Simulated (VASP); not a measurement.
# TaN (Fm-3m) in VASP: a series of runs, part 2 of 2

VASP 6.6.1. The steps go on from the part before.

### 3 Elastic constants, PBE

This run uses another cell than the first one, of 10.56 Å³/atom.

File INCAR:

```
SYSTEM = TaN
PREC = Accurate
ENCUT = 600
EDIFF = 1E-8
ISMEAR = -1
SIGMA = 0.15
LREAL = .False.
LASPH = .True.
NELM = 100
ALGO = Normal
ISIF = 3
LWAVE = .False.
LCHARG = .True.
GGA = PE
IBRION = 6
NFREE = 2
POTIM = 0.015
NSW = 1
```

File KPOINTS:

```
Automatic mesh
0
Gamma
  16 16 16
  0 0 0
```

File POSCAR:

```
TaN
1.0
    0.0000000000      2.1942478648      2.1942478648
    2.1942478648      0.0000000000      2.1942478648
    2.1942478648      2.1942478648      0.0000000000
Ta N
1 1
Direct
    0.5000000000      0.5000000000      0.5000000000
    0.0000000000      0.0000000000      0.0000000000
```

Potentials or basis: VASP PAW PBE potentials, release 64 (Ta_pv, N).

Run with:

```console
$ cat potpaw_PBE.64/Ta_pv/POTCAR potpaw_PBE.64/N/POTCAR > POTCAR
$ mpirun -np 1 vasp_std > vasp.out
```

OUTCAR:

```text
SYSTEM = TaN
   PREC = Accurate
   ENCUT = 600
   EDIFF = 1E-8
   ISMEAR = -1
   LREAL = .False.
   LASPH = .True.
   NELM = 100
   ISIF = 3
   GGA = PE
   IBRION = 6
   NFREE = 2
   POTIM = 0.015
   NSW = 1

 ion  position               nearest neighbor table
   1  0.500  0.500  0.500-   2 2.19   2 2.19   2 2.19   2 2.19   2 2.19   2 2.19
   2  0.000  0.000  0.000-   1 2.19   1 2.19   1 2.19   1 2.19   1 2.19   1 2.19

  LATTYP: Found a face centered cubic cell.
 ALAT       =     4.3884957296

  Lattice vectors:

 A1 = (   0.0000000000,   2.1942478648,   2.1942478648)
 A2 = (   2.1942478648,   0.0000000000,   2.1942478648)
 A3 = (   2.1942478648,   2.1942478648,   0.0000000000)

Analysis of symmetry for initial positions (statically):
=====================================================================
 Subroutine PRICEL returns:
 Original cell was already a primitive cell.

 Routine SETGRP: Setting up the symmetry group for a
 face centered cubic supercell.

 Subroutine GETGRP returns: Found 48 space group operations
 (whereof 48 operations were pure point group operations)
 out of a pool of 48 trial point group operations.

The static configuration has the point symmetry O_h .

Analysis of symmetry for dynamics (positions and initial velocities):
=====================================================================
 Subroutine PRICEL returns:
 Original cell was already a primitive cell.

 Routine SETGRP: Setting up the symmetry group for a
[... 724 lines left out ...]
  external PRESSURE =      78.1324568 kB  Pullay stress =       0.0000000 kB
[... 17 lines left out ...]
  FREE ENERGIE OF THE ION-ELECTRON SYSTEM (eV)
  ---------------------------------------------------
  free  energy   TOTEN  =       -21.8469831813 eV

  energy  without entropy=      -21.7855953174  energy(sigma->0) =      -21.81628925

 INTERNAL STRAIN TENSORS FROM STRAINED CELLS
 ============================================

 INTERNAL STRAIN TENSOR FOR ION    1 for displacements in x,y,z  (eV/Angst):
          X           Y           Z          XY          YZ          ZX
  --------------------------------------------------------------------------------
  x     0.00000    -0.00000     0.00000     0.00000     0.00000    -0.00000
  y     0.00000     0.00000     0.00000    -0.00000     0.00000     0.00000
  z    -0.00000     0.00000     0.00000    -0.00000     0.00000     0.00000

 INTERNAL STRAIN TENSORS FROM DISPLACED ATOMS
 ============================================

 INTERNAL STRAIN TENSOR FOR ION    1 for displacements in x,y,z  (eV/Angst):
          X           Y           Z          XY          YZ          ZX
  --------------------------------------------------------------------------------
  x     0.00000     0.00000     0.00000     0.00000     0.00000     0.00000
  y     0.00000     0.00000     0.00000     0.00000     0.00000     0.00000
  z     0.00000     0.00000     0.00000     0.00000     0.00000     0.00000

 INTERNAL STRAIN TENSOR FOR ION    2 for displacements in x,y,z  (eV/Angst):
          X           Y           Z          XY          YZ          ZX
  --------------------------------------------------------------------------------
  x     0.00000     0.00000     0.00000     0.00000     0.00000     0.00000
  y     0.00000     0.00000     0.00000     0.00000     0.00000     0.00000
  z     0.00000     0.00000     0.00000     0.00000     0.00000     0.00000

 Eigenvectors and eigenvalues of the dynamical matrix
 ----------------------------------------------------

   1 f  =   12.258716 THz    77.023785 2PiTHz  408.906754 cm-1    50.697953 meV
             X         Y         Z           dx          dy          dz
      2.194248  2.194248  2.194248     0.000000    0.000000   -0.268067
      0.000000  0.000000  0.000000     0.000000    0.000000    0.963400
[... 21 lines left out ...]
   6 f/i=    0.000972 THz     0.006110 2PiTHz    0.032434 cm-1     0.004021 meV
             X         Y         Z           dx          dy          dz
      2.194248  2.194248  2.194248     0.008238   -0.493539   -0.827340
      0.000000  0.000000  0.000000     0.002292   -0.137327   -0.230208

--------------------------------------------------------------------------------------------------------

 ELASTIC MODULI CONTR FROM IONIC RELAXATION (kBar)
 Direction    XX          YY          ZZ          XY          YZ          ZX
 --------------------------------------------------------------------------------
 XX           0.0000      0.0000      0.0000      0.0000      0.0000      0.0000
 YY           0.0000      0.0000      0.0000      0.0000      0.0000      0.0000
 ZZ           0.0000      0.0000      0.0000      0.0000      0.0000      0.0000
 XY           0.0000      0.0000      0.0000      0.0000      0.0000      0.0000
 YZ           0.0000      0.0000      0.0000      0.0000      0.0000      0.0000
 ZX           0.0000      0.0000      0.0000      0.0000      0.0000      0.0000
 --------------------------------------------------------------------------------

 TOTAL ELASTIC MODULI (kBar)
 Direction    XX          YY          ZZ          XY          YZ          ZX
 --------------------------------------------------------------------------------
 XX        7682.9555   1496.7149   1496.7149     -0.0000      0.0000     -0.0000
 YY        1496.7149   7682.9555   1496.7149      0.0000     -0.0000     -0.0000
 ZZ        1496.7149   1496.7149   7682.9555     -0.0000      0.0000     -0.0000
 XY          -0.0000      0.0000     -0.0000    563.1645      0.0000      0.0000
 YZ           0.0000     -0.0000      0.0000      0.0000    563.1645      0.0000
 ZX          -0.0000     -0.0000     -0.0000      0.0000      0.0000    563.1645
 --------------------------------------------------------------------------------
```

stdout:

```text
POSCAR found type information on POSCAR TaN
 POSCAR found :  2 types and       2 ions
 scaLAPACK will be used
 LDA part: xc-table for (Slater+PW92), standard interpolation
 POSCAR, INCAR and KPOINTS ok, starting setup
[... 102 lines left out ...]
|           W    W   A  A   R    R  NN   N  II  NN   N  G    G  !!!           |
|           W    W  A    A  R    R  N N  N  II  N N  N  G       !!!           |
|           W WW W  AAAAAA  RRRRR   N  N N  II  N  N N  G  GGG   !            |
|           WW  WW  A    A  R   R   N   NN  II  N   NN  G    G                |
|           W    W  A    A  R    R  N    N  II  N    N   GGGG   !!!           |
|                                                                             |
|     Your highest band is occupied at some k-points! Unless you are          |
|     performing a calculation for an insulator or semiconductor, without     |
|     unoccupied bands, you have included TOO FEW BANDS!! Please increase     |
|     the
```

It used 2100 s of CPU time on 1 thread of Intel(R) Xeon(R) Platinum 8488C (Sapphire Rapids), on a shared host.

Results:

| Property | Result |
| --- | --- |
| Elastic constants C11, C12, C44 | 776, 157, 56 GPa |
| Voigt bulk modulus | 364 GPa |
| Highest phonon frequency at Γ | 409 cm⁻¹ |

Phonon frequencies in cm⁻¹ (negative: imaginary):
```tsv
q point	frequencies
(0.000, 0.000, 0.000)	0 0 0 409 409 409
```

Elastic tensor in Voigt notation (GPa, in the Cartesian axes of the cell as first typed):
```
776 157 157   0   0   0
157 776 157   0   0   0
157 157 776   0   0   0
  0   0   0  56   0   0
  0   0   0   0  56   0
  0   0   0   0   0  56
```

Clamped-ion elastic tensor (GPa):
```
776 157 157   0   0   0
157 776 157   0   0   0
157 157 776   0   0   0
  0   0   0  56   0   0
  0   0   0   0  56   0
  0   0   0   0   0  56
```

Note on the elastic constants: the cell is under a pressure of 7.8 GPa, the mean of the first three numbers on OUTCAR's first "in kB" line. By the convention of its IBRION = 6 tables, VASP leaves the pressure out of the nine constants of the upper-left block (C11, C12, …, C33). The slopes of stress against strain, which give the moduli and decide stability, include it. So 7.8 GPa was added to those nine, and the others, such as C44, are unchanged. That makes C11 776 GPa in place of 768, and the Voigt bulk modulus 364 GPa in place of 356. The table in the OUTCAR excerpt is as VASP printed it.

Caveat: the cell is under stress, which shifts elastic constants; spin-orbit coupling is left out, which moves the levels of the heavy elements.

Refining the calculation:

There is a warning in the output of one of the VASP runs behind these results (TaN, PBE, 16×16×16 mesh):

```
Your highest band is occupied at some k-points! Unless you are
performing a calculation for an insulator or semiconductor, without
unoccupied bands, you have included TOO FEW BANDS!! Please increase
the parameter NBANDS in file INCAR to ensure that the highest band
is unoccupied at all k-points. It is always recommended to include
a few unoccupied bands to accelerate the convergence of
molecular-dynamics runs (even for insulators or semiconductors),
since the presence of unoccupied bands improves wavefunction
prediction and helps to suppress 'band-crossings'.
```

With 12 bands the highest one wasn't always empty. A run without an empty band can't tell whether further states should be occupied, and if they should, its results are off.

The run was repeated with this line in the INCAR, all else as before:

```
NBANDS = 18
```

The warning no longer appears.

|  | first run | second run |
| --- | --- | --- |
| lowest mode of the calculated cell (cm⁻¹) | 0 | 0 |
| highest mode of the calculated cell (cm⁻¹) | 409 | 409 |

Here the values hardly move, which could only be known by checking.

Both runs used VASP 6.6.1, the later one in a build with local bug fixes. The second took 46 min on one core of an Intel Xeon Platinum 8375C, on a shared host.
